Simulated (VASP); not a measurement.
Crystal: Si3Ge.

```
Si Ge
1.0
     2.71500    0.00000    0.00000
    -1.35750    2.35126    0.00000
     0.00000    0.00000   10.11061
Si Ge
3 1
Direct
  0.00000 0.00000 0.50000
  0.00000 0.00000 0.74356
  0.00000 0.00000 0.25644
  0.00000 0.00000 0.00000
```

The cell was built by a generator and needn't be a form met in nature.

- Program: VASP 6.6.1
- Task: relaxation of cell and atoms
- Functional: PBE
- Potentials or basis: VASP PAW PBE potentials, release 64 (Si, Ge_d)
- Cutoff: 600 eV
- k mesh: 11 × 11 × 3
- Occupations: gaussian, width 0.05 eV
- Spin: no spin polarisation

At the start: pressure 0.4 GPa; volume 16.14 Å³/atom.

Task: How do energy, volume and symmetry change on relaxing?

Result: Over 6 steps the energy falls by 3.5 meV/atom and the volume is 16.19 Å³/atom (+0.4 %); space group P6/mmm (No. 191, to 0.05 Å).

Step by step:
```
step  energy change (eV)  largest force (eV/Å)  pressure (GPa)  volume (Å³)
   1              0.0000                0.0076            0.43        64.54
   2             -0.0101                0.0017           -0.22        64.93
   3             -0.0141                0.0148           -0.05        64.80
   4             -0.0141                0.0148           -0.01        64.79
   5             -0.0141                0.0149           -0.01        64.79
   6             -0.0141                0.0097            0.04        64.77
```

Final structure:
```
Si Ge
1.0
     2.70259    0.00000    0.00000
    -1.35129    2.34051    0.00000
     0.00000    0.00000   10.24015
Si Ge
3 1
Direct
  0.00000 0.00000 0.50000
  0.00000 0.00000 0.74352
  0.00000 0.00000 0.25648
  0.00000 0.00000 0.00000
```

The PBE cell relaxation behind this (4 atoms in its input) took 1.7 min of wall time on one MPI rank of Intel Xeon Platinum 8259CL (Skylake/Cascade Lake). Command: `mpirun -np 1 vasp_std > vasp.out`. The host was shared with other jobs.

A closer look at the VASP input:

There is a warning in the output of the VASP run above:

```
Your highest band is occupied at some k-points! Unless you are
performing a calculation for an insulator or semiconductor, without
unoccupied bands, you have included TOO FEW BANDS!! Please increase
the parameter NBANDS in file INCAR to ensure that the highest band
is unoccupied at all k-points. It is always recommended to include
a few unoccupied bands to accelerate the convergence of
molecular-dynamics runs (even for insulators or semiconductors),
since the presence of unoccupied bands improves wavefunction
prediction and helps to suppress 'band-crossings'.
```

With 17 bands the highest one wasn't always empty. A run without an empty band can't tell whether further states should be occupied, and if they should, its results are off.

The run was repeated with this line in the INCAR, all else as before:

```
NBANDS = 24
```

The warning no longer appears.

|  | first run | second run |
| --- | --- | --- |
| relaxed volume per atom (Å³) | 16.19 | 16.19 |
| relaxed length of the first cell vector (Å) | 2.703 | 2.702 |
| relaxed length of the third cell vector (Å) | 10.240 | 10.242 |

Here the values hardly move, which could only be known by checking.

Both runs used VASP 6.6.1, the later one in a build with local bug fixes. The second took 74 s on one core of an Intel Xeon 6975P-C, on a shared host.
